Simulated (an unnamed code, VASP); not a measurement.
## Cross-check of HfS2 between VASP and the unnamed code

Aim: how closely do two programs agree when they are given the same cell, functional and k mesh? The cell is taken from a series of runs on this material, whose earlier steps may have relaxed, scaled, displaced or heated it; both programs get it as it stands.

Program: the unnamed code. Level of theory: plane waves, with VASP 6.6.1 beside it; PBE. Results are calculated unless marked as measured.

## Step 1: The starting structure

The cell holds 3 atoms: 1 Hf and 2 S. Cell: a = 3.652 Å, b = 3.652 Å, c = 29.504 Å, α = 90.0°, β = 90.0°, γ = 120.0°. Vacuum lies along c.

## Step 2: VASP: zone-centre phonons, PBE

Second derivatives magnify differences that forces hide, and they need a tight electronic threshold.

Lines of VASP's logs that name or quote its potential files are left out.

Input file INCAR:

```
SYSTEM = HfS2
PREC = Accurate
ENCUT = 500
EDIFF = 1E-08
NELM = 120
ISMEAR = 0
SIGMA = 0.01
LREAL = .FALSE.
ALGO = Normal
GGA = PE
NBANDS = 17
LASPH = .TRUE.
LORBIT = 11
LWAVE = .FALSE.
LCHARG = .FALSE.
ISIF = 2
LDIPOL = .TRUE.
IDIPOL = 3
DIPOL = 0.5 0.5 0.339
LVHAR = .TRUE.
IBRION = 8
GGA_COMPAT = .FALSE.
EFERMI = MIDGAP
NELMDL = -8
KPAR = 2
```

Input file POSCAR:

```
HfS2
1.0
    3.6519282786      0.0000000000      0.0000000000
   -1.8259641393      3.1626626621      0.0000000000
    0.0000000000      0.0000000000     29.5040000000
Hf S
1 2
Direct
    0.0000000000      0.0000000000      0.3389370933
    0.3333333333      0.6666666667      0.3879577897
    0.6666666667      0.3333333333      0.2899163969
```

Input file KPOINTS:

```
Automatic mesh
0
Gamma
9 9 1
0 0 0
```

Potentials, in the order of the species: Hf_pv and S (PBE family, release 64).

Run with:

```bash
> mpirun -np 2 vasp_std
```

Numbers of over 12 decimals in the logs are rounded to 6 here.

The program printed:

```text
[banner, memory and clock lines left out]
running    2 mpi-ranks, on    1 nodes
 distrk:  each k-point on    1 cores,    2 groups
 distr:  one band on    1 cores,    1 groups

 POSCAR found type information on POSCAR HfS
 POSCAR found :  2 types and       3 ions
 LDA part: xc-table for (Slater+PW92), standard interpolation
 POSCAR, INCAR and KPOINTS ok, starting setup
 FFT: planning ... GRIDC
 FFT: planning ... GRID_SOFT
 FFT: planning ... GRID
 WAVECAR not read
 entering main loop
       N       E                     dE             d eps       ncg     rms          rms(c)
DAV:   1     0.106686119781E+03    0.10669E+03   -0.89411E+03   520   0.880E+02
DAV:   2    -0.100586476741E+02   -0.11674E+03   -0.11297E+03   550   0.163E+02
DAV:   3    -0.245979492591E+02   -0.14539E+02   -0.14492E+02   561   0.572E+01
DAV:   4    -0.248223976857E+02   -0.22445E+00   -0.22399E+00   592   0.891E+00
DAV:   5    -0.248282670687E+02   -0.58694E-02   -0.58668E-02   591   0.136E+00
DAV:   6    -0.248285341278E+02   -0.26706E-03   -0.26698E-03   592   0.291E-01
DAV:   7    -0.248285483880E+02   -0.14260E-04   -0.14252E-04   600   0.635E-02
DAV:   8    -0.248285491136E+02   -0.72564E-06   -0.72532E-06   608   0.142E-02    0.479E+01
DAV:   9    -0.230296978492E+02    0.17989E+01   -0.52003E+00   481   0.107E+01    0.361E+01
DAV:  10    -0.230766149967E+02   -0.46917E-01   -0.25353E+00   564   0.899E+00    0.888E+00
DAV:  11    -0.229237753723E+02    0.15284E+00   -0.66457E-01   512   0.450E+00    0.259E+00
DAV:  12    -0.229224844141E+02    0.12910E-02   -0.48257E-02   604   0.133E+00    0.785E-01
DAV:  13    -0.229221837376E+02    0.30068E-03   -0.48196E-03   535   0.360E-01    0.337E-01
DAV:  14    -0.229219125125E+02    0.27123E-03   -0.47786E-04   630   0.121E-01    0.154E-01
[...]
DAV:  23    -0.229223978119E+02   -0.54995E-05   -0.11869E-07   523   0.120E-03    0.123E-03
DAV:  24    -0.229224029825E+02   -0.51706E-05   -0.15171E-07   495   0.104E-03    0.605E-04
DAV:  25    -0.229224045391E+02   -0.15566E-05   -0.31465E-08   527   0.425E-04    0.651E-04
DAV:  26    -0.229224053069E+02   -0.76779E-06   -0.79331E-09   463   0.230E-04    0.250E-04
DAV:  27    -0.229224055364E+02   -0.22951E-06   -0.12866E-09   485   0.119E-04    0.113E-04
DAV:  28    -0.229224055851E+02   -0.48699E-07    0.15463E-10   479   0.440E-05    0.413E-05
DAV:  29    -0.229224056202E+02   -0.35101E-07    0.68561E-11   380   0.424E-05    0.528E-06
DAV:  30    -0.229224056221E+02   -0.19002E-08    0.27926E-10   388   0.136E-05
   1 F= -.22922406E+02 E0= -.22922406E+02  d E =0.000000E+00
 Linear response reoptimize wavefunctions to high precision
DAV:   1    -0.229224056257E+02   -0.35382E-08    0.26980E-10   402   0.125E-05
DAV:   2    -0.229224056258E+02   -0.89130E-10    0.27174E-10   316   0.343E-06
 Linear response DOF=           4
 Linear response progress:
  Degree of freedom:   1/  4
       N       E                     dE             d eps       ncg     rms          rms(c)
RMM:   1    -0.222437710703E+00   -0.22244E+00    0.36739E+00   953   0.119E+01
RMM:   2    -0.224672216229E+00   -0.22345E-02   -0.37732E-02  1323   0.128E+00    0.504E-01
RMM:   3    -0.224099357384E+00    0.57286E-03   -0.16917E-03  1718   0.209E-01    0.212E-01
RMM:   4    -0.223661659146E+00    0.43770E-03   -0.17276E-04  1811   0.780E-02    0.136E-01
RMM:   5    -0.223222006292E+00    0.43965E-03   -0.50484E-05  1666   0.500E-02    0.993E-03
RMM:   6    -0.223198163304E+00    0.23843E-04   -0.40153E-06  1856   0.117E-02    0.641E-03
RMM:   7    -0.223205390647E+00   -0.72273E-05   -0.12905E-06  1823   0.524E-03    0.534E-03
RMM:   8    -0.223199174747E+00    0.62159E-05    0.13449E-06  1873   0.209E-03    0.202E-03
RMM:   9    -0.223198452421E+00    0.72233E-06    0.12343E-06  1948   0.829E-04    0.705E-05
RMM:  10    -0.223198420357E+00    0.32063E-07    0.67689E-07  2061   0.309E-04    0.886E-05
RMM:  11    -0.223198509177E+00   -0.88820E-07    0.38241E-07  1979   0.162E-04    0.476E-05
RMM:  12    -0.223198456986E+00    0.52191E-07    0.22480E-07  2014   0.100E-04    0.178E-05
RMM:  13    -0.223198442289E+00    0.14697E-07    0.13534E-07  2058   0.685E-05    0.121E-05
RMM:  14    -0.223198422182E+00    0.20107E-07    0.69024E-08  2010   0.528E-05    0.641E-06
RMM:  15    -0.223198407880E+00    0.14302E-07    0.37402E-08  1901   0.462E-05    0.210E-06
RMM:  16    -0.223198402373E+00    0.55061E-08    0.20187E-08  1732   0.412E-05    0.185E-06
 first order change of Fermi-energy   0.65695E-03
 force on displaced ion       1 direction 1 :  -3.332   0.000   0.000
 Linear response progress:
  Degree of freedom:   2/  4
       N       E                     dE             d eps       ncg     rms          rms(c)
RMM:   1    -0.282389892132E+00   -0.28239E+00    0.32990E+00   497   0.112E+01
RMM:   2    -0.282981616679E+00   -0.59172E-03   -0.47517E-02   659   0.142E+00    0.419E-01
RMM:   3    -0.269880757400E+00    0.13101E-01   -0.22933E-02   766   0.547E-01    0.304E-01
RMM:   4    -0.268975488656E+00    0.90527E-03   -0.11585E-03   799   0.161E-01    0.218E-01
RMM:   5    -0.268300181022E+00    0.67531E-03   -0.10159E-03   809   0.142E-01    0.992E-02
RMM:   6    -0.268384969637E+00   -0.84789E-04   -0.26334E-04   898   0.703E-02    0.419E-02
RMM:   7    -0.268531682077E+00   -0.14671E-03   -0.26947E-05   795   0.256E-02    0.106E-02
RMM:   8    -0.268537317239E+00   -0.56352E-05   -0.23924E-06   860   0.894E-03    0.798E-03
RMM:   9    -0.268611533460E+00   -0.74216E-04   -0.12125E-05   761   0.872E-03    0.374E-03
RMM:  10    -0.268610756372E+00    0.77709E-06   -0.25405E-06   894   0.273E-03    0.153E-03
RMM:  11    -0.268669049757E+00   -0.58293E-04   -0.65457E-06   769   0.645E-03    0.204E-03
RMM:  12    -0.268676338954E+00   -0.72892E-05    0.25877E-07   803   0.238E-03    0.106E-03
RMM:  13    -0.268677425538E+00   -0.10866E-05    0.70099E-07   821   0.169E-03    0.468E-04
RMM:  14    -0.268675505151E+00    0.19204E-05   -0.19119E-07   805   0.106E-03    0.432E-04
[...]
RMM:  19    -0.268664929543E+00    0.51849E-06    0.21965E-08   850   0.776E-05    0.126E-05
RMM:  20    -0.268664855620E+00    0.73924E-07   -0.41704E-08   893   0.471E-05    0.101E-05
RMM:  21    -0.268664890785E+00   -0.35166E-07   -0.26081E-08   885   0.393E-05    0.292E-06
RMM:  22    -0.268664914363E+00   -0.23578E-07   -0.26550E-08   898   0.309E-05    0.318E-06
RMM:  23    -0.268664983346E+00   -0.68983E-07   -0.11213E-08   856   0.305E-05    0.103E-06
RMM:  24    -0.268665007589E+00   -0.24243E-07   -0.73938E-09   839   0.280E-05    0.157E-06
RMM:  25    -0.268665052549E+00   -0.44960E-07   -0.91654E-09   822   0.288E-05    0.812E-07
RMM:  26    -0.268665059988E+00   -0.74385E-08   -0.72890E-09   710   0.272E-05    0.583E-07
 first order change of Fermi-energy   0.12297E+00
 force on displaced ion       1 direction 3 :  -0.000   0.000 -19.102
 Linear response progress:
  Degree of freedom:   3/  4
       N       E                     dE             d eps       ncg     rms          rms(c)
RMM:   1    -0.102958127339E+00   -0.10296E+00    0.22430E-02  3487   0.191E+00
RMM:   2    -0.103241334923E+00   -0.28321E-03   -0.30444E-03  2370   0.334E-01    0.457E-01
RMM:   3    -0.103623867820E+00   -0.38253E-03   -0.45693E-04  2439   0.108E-01    0.273E-01
RMM:   4    -0.104345314785E+00   -0.72145E-03   -0.38820E-04  2393   0.964E-02    0.258E-02
RMM:   5    -0.104166216926E+00    0.17910E-03   -0.29000E-05  2490   0.269E-02    0.155E-02
RMM:   6    -0.104145363871E+00    0.20853E-04   -0.30887E-06  2570   0.872E-03    0.731E-03
RMM:   7    -0.104187830838E+00   -0.42467E-04   -0.13794E-06  2392   0.527E-03    0.264E-03
RMM:   8    -0.104180205521E+00    0.76253E-05   -0.30851E-08  2547   0.128E-03    0.186E-03
RMM:   9    -0.104179137830E+00    0.10677E-05    0.52243E-10  2622   0.371E-04    0.150E-03
RMM:  10    -0.104173873983E+00    0.52638E-05    0.45991E-08  2265   0.932E-04    0.929E-04
RMM:  11    -0.104173188499E+00    0.68548E-06   -0.20288E-07  2579   0.256E-04    0.249E-04
RMM:  12    -0.104173373005E+00   -0.18451E-06   -0.17914E-08  2698   0.816E-05    0.160E-04
RMM:  13    -0.104173716373E+00   -0.34337E-06    0.61240E-08  2440   0.698E-05    0.151E-05
RMM:  14    -0.104173808635E+00   -0.92262E-07    0.18433E-07  2641   0.473E-05    0.185E-05
RMM:  15    -0.104173779010E+00    0.29625E-07    0.16901E-07  2708   0.337E-05    0.142E-06
RMM:  16    -0.104173783974E+00   -0.49634E-08    0.10037E-07  2451   0.299E-05    0.183E-06
RMM:  17    -0.104173783451E+00    0.52238E-09    0.10446E-07  1832   0.291E-05    0.142E-06
RMM:  18    -0.104173780398E+00    0.30531E-08    0.97514E-08  1792   0.291E-05    0.241E-07
 first order change of Fermi-energy   0.10037E+00
 force on displaced ion       2 direction 1 :  -4.497   0.000   0.002
 Linear response progress:
  Degree of freedom:   4/  4
       N       E                     dE             d eps       ncg     rms          rms(c)
RMM:   1    -0.167862423353E+00   -0.16786E+00   -0.14281E-01  1040   0.211E+00
RMM:   2    -0.135610935089E+00    0.32251E-01   -0.10877E-02   719   0.575E-01    0.604E-01
RMM:   3    -0.134158576329E+00    0.14524E-02   -0.38891E-03   668   0.238E-01    0.296E-01
RMM:   4    -0.134354723492E+00   -0.19615E-03   -0.35369E-04   696   0.907E-02    0.110E-01
RMM:   5    -0.134530435382E+00   -0.17571E-03   -0.52940E-05   776   0.287E-02    0.372E-02
RMM:   6    -0.134638936707E+00   -0.10850E-03   -0.94353E-06   684   0.133E-02    0.943E-03
RMM:   7    -0.134672703848E+00   -0.33767E-04   -0.13551E-06   745   0.460E-03    0.463E-03
RMM:   8    -0.134742755502E+00   -0.70052E-04   -0.25777E-06   696   0.524E-03    0.336E-03
RMM:   9    -0.134739946234E+00    0.28093E-05   -0.16737E-07   724   0.142E-03    0.970E-04
RMM:  10    -0.134769761570E+00   -0.29815E-04   -0.13893E-06   722   0.293E-03    0.479E-04
RMM:  11    -0.134779135758E+00   -0.93742E-05   -0.34626E-07   773   0.972E-04    0.729E-04
RMM:  12    -0.134784008345E+00   -0.48726E-05   -0.62141E-07   779   0.997E-04    0.249E-04
RMM:  13    -0.134784483982E+00   -0.47564E-06   -0.32918E-07   798   0.598E-04    0.170E-04
RMM:  14    -0.134783949654E+00    0.53433E-06   -0.24442E-07   802   0.577E-04    0.114E-04
[...]
RMM:  18    -0.134780750663E+00    0.22452E-06    0.60975E-08   791   0.748E-05    0.642E-06
RMM:  19    -0.134780717958E+00    0.32705E-07    0.11557E-07   773   0.523E-05    0.419E-06
RMM:  20    -0.134780747212E+00   -0.29254E-07    0.71025E-08   732   0.430E-05    0.140E-06
RMM:  21    -0.134780802875E+00   -0.55663E-07    0.83065E-08   737   0.414E-05    0.124E-06
RMM:  22    -0.134780882846E+00   -0.79970E-07    0.66515E-08   739   0.401E-05    0.919E-07
RMM:  23    -0.134780926410E+00   -0.43564E-07    0.80782E-08   714   0.378E-05    0.124E-06
RMM:  24    -0.134780954539E+00   -0.28129E-07    0.69451E-08   714   0.373E-05    0.801E-07
RMM:  25    -0.134780963065E+00   -0.85257E-08    0.73496E-08   607   0.366E-05    0.230E-07
 first order change of Fermi-energy  -0.28566E+00
 force on displaced ion       2 direction 3 :   0.000  -0.000  -9.481
 Linear response finished
```

Parts of OUTCAR (step 2):

```text
ion  position               nearest neighbor table
   1  0.000  0.000  0.339-   3 2.56   2 2.56   3 2.56   2 2.56   3 2.56   2 2.56
   2  0.333  0.667  0.388-   1 2.56   1 2.56   1 2.56
   3  0.667  0.333  0.290-   1 2.56   1 2.56   1 2.56

  LATTYP: Found a hexagonal cell.
 ALAT       =     3.6519282786
 C/A-ratio  =     8.0790195615

 Subroutine GETGRP returns: Found 12 space group operations
 (whereof  6 operations were pure point group operations)

The static configuration has the point symmetry C_3v.
 The point group associated with its full space group is D_3d.

 Found     12 irreducible k-points:

   k-points           NKPTS =     12   k-points in BZ     NKDIM =     12   number of bands    NBANDS=     17

   dimension x,y,z NGX =    28 NGY =   28 NGZ =  216
   dimension x,y,z NGXF=    56 NGYF=   56 NGZF=  432

   ENCUT  =  500.0 eV  36.75 Ry    6.06 a.u.   6.66  6.66 53.79*2*pi/ulx,y,z

   NELECT =      22.0000    total number of electrons

 k-points in reciprocal lattice and weights: Automatic mesh
   0.00000000  0.00000000  0.00000000       0.012
   0.11111111 -0.00000000  0.00000000       0.074
   0.22222222 -0.00000000  0.00000000       0.074
   0.33333333  0.00000000  0.00000000       0.074
   0.44444444 -0.00000000  0.00000000       0.074
   0.11111111  0.11111111  0.00000000       0.074
   0.22222222  0.11111111  0.00000000       0.148
   0.33333333  0.11111111  0.00000000       0.148
   0.44444444  0.11111111  0.00000000       0.074
   0.22222222  0.22222222  0.00000000       0.074
   0.33333333  0.22222222  0.00000000       0.148
   0.33333333  0.33333333  0.00000000       0.025

 dipolmoment           0.000000      0.000000      0.000000 electrons x Angstroem

 average (electrostatic) potential at core
       1 -47.0234       2 -94.8421       3 -94.8421

  Total       -0.2687699     -0.2687699     -0.2142934      0.0000000     -0.0000000      0.0000000
  in kB       -1.2636745     -1.2636745     -1.0075427      0.0000000     -0.0000000      0.0000000
  external PRESSURE =      -1.1782972 kB  Pullay stress =       0.0000000 kB

  energy-cutoff  :      500.00
  volume of cell :      340.77
      direct lattice vectors                 reciprocal lattice vectors
     3.651928279  0.000000000  0.000000000     0.273827941  0.158094635  0.000000000
    -1.825964139  3.162662662  0.000000000     0.000000000  0.316189271  0.000000000
     0.000000000  0.000000000 29.504000000     0.000000000  0.000000000  0.033893709

 POSITION                                       TOTAL-FORCE (eV/Angst)
 -----------------------------------------------------------------------------------
      0.00000      0.00000     10.00000         0.000000      0.000000     -0.000000
     -0.00000      2.10844     11.44631        -0.000000     -0.000000     -0.066554
      1.82596      1.05422      8.55369         0.000000      0.000000      0.066554
 -----------------------------------------------------------------------------------
    total drift:                               -0.000000      0.000000      0.000016

 Eigenvectors and eigenvalues of the dynamical matrix
 ----------------------------------------------------

   1 f  =    9.424871 THz    59.218213 2PiTHz  314.379867 cm-1    38.978118 meV
             X         Y         Z           dx          dy          dz
      0.000000  0.000000 10.000000     0.000000    0.000000    0.000000
     -0.000000  2.108442 11.446307     0.000000    0.000000   -0.707107
      1.825964  1.054221  8.553693    -0.000000   -0.000000    0.707107

   2 f  =    9.065044 THz    56.957352 2PiTHz  302.377324 cm-1    37.489993 meV
             X         Y         Z           dx          dy          dz
      0.000000  0.000000 10.000000     0.000000    0.000000    0.566510
     -0.000000  2.108442 11.446307     0.000000    0.000000   -0.582695
      1.825964  1.054221  8.553693    -0.000000   -0.000000   -0.582695

   3 f  =    7.473435 THz    46.956975 2PiTHz  249.286950 cm-1    30.907629 meV
             X         Y         Z           dx          dy          dz
      0.000000  0.000000 10.000000    -0.000000   -0.000000    0.000000
     -0.000000  2.108442 11.446307     0.000003   -0.707107   -0.000000
      1.825964  1.054221  8.553693    -0.000003    0.707107    0.000000

   4 f  =    7.473435 THz    46.956975 2PiTHz  249.286950 cm-1    30.907629 meV
             X         Y         Z           dx          dy          dz
      0.000000  0.000000 10.000000    -0.000000    0.000000    0.000000
     -0.000000  2.108442 11.446307    -0.707107   -0.000003   -0.000000
      1.825964  1.054221  8.553693     0.707107    0.000003   -0.000000

   5 f  =    4.154895 THz    26.105977 2PiTHz  138.592388 cm-1    17.183258 meV
             X         Y         Z           dx          dy          dz
      0.000000  0.000000 10.000000    -0.000011   -0.514094    0.000000
     -0.000000  2.108442 11.446307     0.000013    0.606510    0.000000
      1.825964  1.054221  8.553693     0.000013    0.606510    0.000000

   6 f  =    4.154895 THz    26.105977 2PiTHz  138.592388 cm-1    17.183258 meV
             X         Y         Z           dx          dy          dz
      0.000000  0.000000 10.000000     0.514094   -0.000011    0.000000
     -0.000000  2.108442 11.446307    -0.606510    0.000013    0.000000
      1.825964  1.054221  8.553693    -0.606510    0.000013    0.000000

   7 f/i=    0.000172 THz     0.001083 2PiTHz    0.005748 cm-1     0.000713 meV
             X         Y         Z           dx          dy          dz
      0.000000  0.000000 10.000000    -0.857386   -0.024426    0.000000
     -0.000000  2.108442 11.446307    -0.363372   -0.010352    0.000000
      1.825964  1.054221  8.553693    -0.363372   -0.010352    0.000000

   8 f/i=    0.000172 THz     0.001083 2PiTHz    0.005748 cm-1     0.000713 meV
             X         Y         Z           dx          dy          dz
      0.000000  0.000000 10.000000    -0.024426    0.857386    0.000000
     -0.000000  2.108442 11.446307    -0.010352    0.363372    0.000000
      1.825964  1.054221  8.553693    -0.010352    0.363372    0.000000

   9 f/i=    0.565229 THz     3.551440 2PiTHz   18.854017 cm-1     2.337599 meV
             X         Y         Z           dx          dy          dz
      0.000000  0.000000 10.000000    -0.000000    0.000000   -0.824055
     -0.000000  2.108442 11.446307    -0.000000    0.000000   -0.400583
      1.825964  1.054221  8.553693    -0.000000    0.000000   -0.400583

 ELASTIC MODULI CONTR FROM IONIC RELAXATION (kBar)
 Direction    XX          YY          ZZ          XY          YZ          ZX
 --------------------------------------------------------------------------------
 XX         -87.2724    -60.8942   -130.3612     -0.0000     44.8473      0.0000
 YY         -60.8942    -87.2724   -130.3612     -0.0000    -44.8473      0.0000
 ZZ        -130.3612   -130.3612   -229.3910     -0.0000      0.0000      0.0000
 XY          -0.0000     -0.0000     -0.0000    -13.1891      0.0000     40.9867
 YZ          44.8473    -44.8473      0.0000      0.0000   -152.4954     -0.0000
 ZX           0.0000      0.0000      0.0000     40.9867     -0.0000   -127.3707
 --------------------------------------------------------------------------------

 vacuum level on the upper side and lower side of the slab         1.881         1.881
```

The gap is read on the k-mesh alone, so it is an upper bound where the band edges lie off the mesh. Energies printed during the response cycles are not total energies of the cell. Harder data sets than Hf_pv exist (the GW ones), and pressures, volumes and forces can shift noticeably with them.

## Rerun: the dipole correction in a response run

The input of VASP's phonon run in step 2 combines linear response (IBRION = 8) with the dipole correction (LDIPOL). VASP doesn't warn of that, but in this version the combination can spoil the modes that move atoms along the normal. The modes show it: a free slab can be moved in any direction at no cost, so three of them must be zero, yet only two lie within 10 cm⁻¹ of zero.

The rerun leaves the dipole correction out. Changes to INCAR:

```diff
-LDIPOL = .TRUE.
-IDIPOL = 3
-DIPOL = 0.5 0.5 0.339
-LVHAR = .TRUE.
-KPAR = 2
+KPAR = 4
```

KPAR shares the k points among the ranks. Before and after:

| run | LDIPOL |
| --- | --- |
| first run | on |
| rerun | off |
| finite displacements | on |

The modes in cm⁻¹, with imaginary ones negative and each column sorted, so that a row need not be the same vibration throughout:

| no. | first run | rerun | finite displacements |
| --- | --- | --- | --- |
| 1 | -18.9 | -0.1 | 0.0 |
| 2 | 0.0 | 0.0 | 0.0 |
| 3 | 0.0 | 0.0 | 0.0 |
| 4 | 138.6 | 138.6 | 138.8 |
| 5 | 138.6 | 138.6 | 138.8 |
| 6 | 249.3 | 249.3 | 249.0 |
| 7 | 249.3 | 249.3 | 249.0 |
| 8 | 302.4 | 312.6 | 313.5 |
| 9 | 314.4 | 314.2 | 314.3 |

Finite displacements (IBRION = 6) are an independent check, and do work with the dipole correction. Row by row, the rerun and that check differ by at most 1.0 cm⁻¹. Differences are taken before rounding. The first run was on 2 MPI ranks of Intel Xeon Platinum 8259CL at 2.50GHz (Skylake/Cascade Lake), shared host. The new runs used another build of VASP 6.6.1, on 4 MPI ranks of AMD EPYC (Zen 4) in a virtual machine, shared host.

Row by row, the first run and the rerun differ most at no. 1 (-18.9 against -0.1 cm⁻¹) and no. 8 (302.4 against 312.6 cm⁻¹). The new values replace the first ones. The other numbers above are still those of the first settings.

(Continued in part 2 of 2.)

[Lines on the potential files, build, host, timing and source positions are cut from VASP's logs without a mark.]

[Logs are printed without paths, hosts, clocks, repeated set-up lines and the standing remarks that a program may print on its own settings, such as how far it seeks lower states.]

[Hosts, paths, dates, database ids (printed as entryN), source tags and the programs' standing remarks are cut or masked in the printed files.]

[VASP runs that did not converge can be left out without a line of their own.]
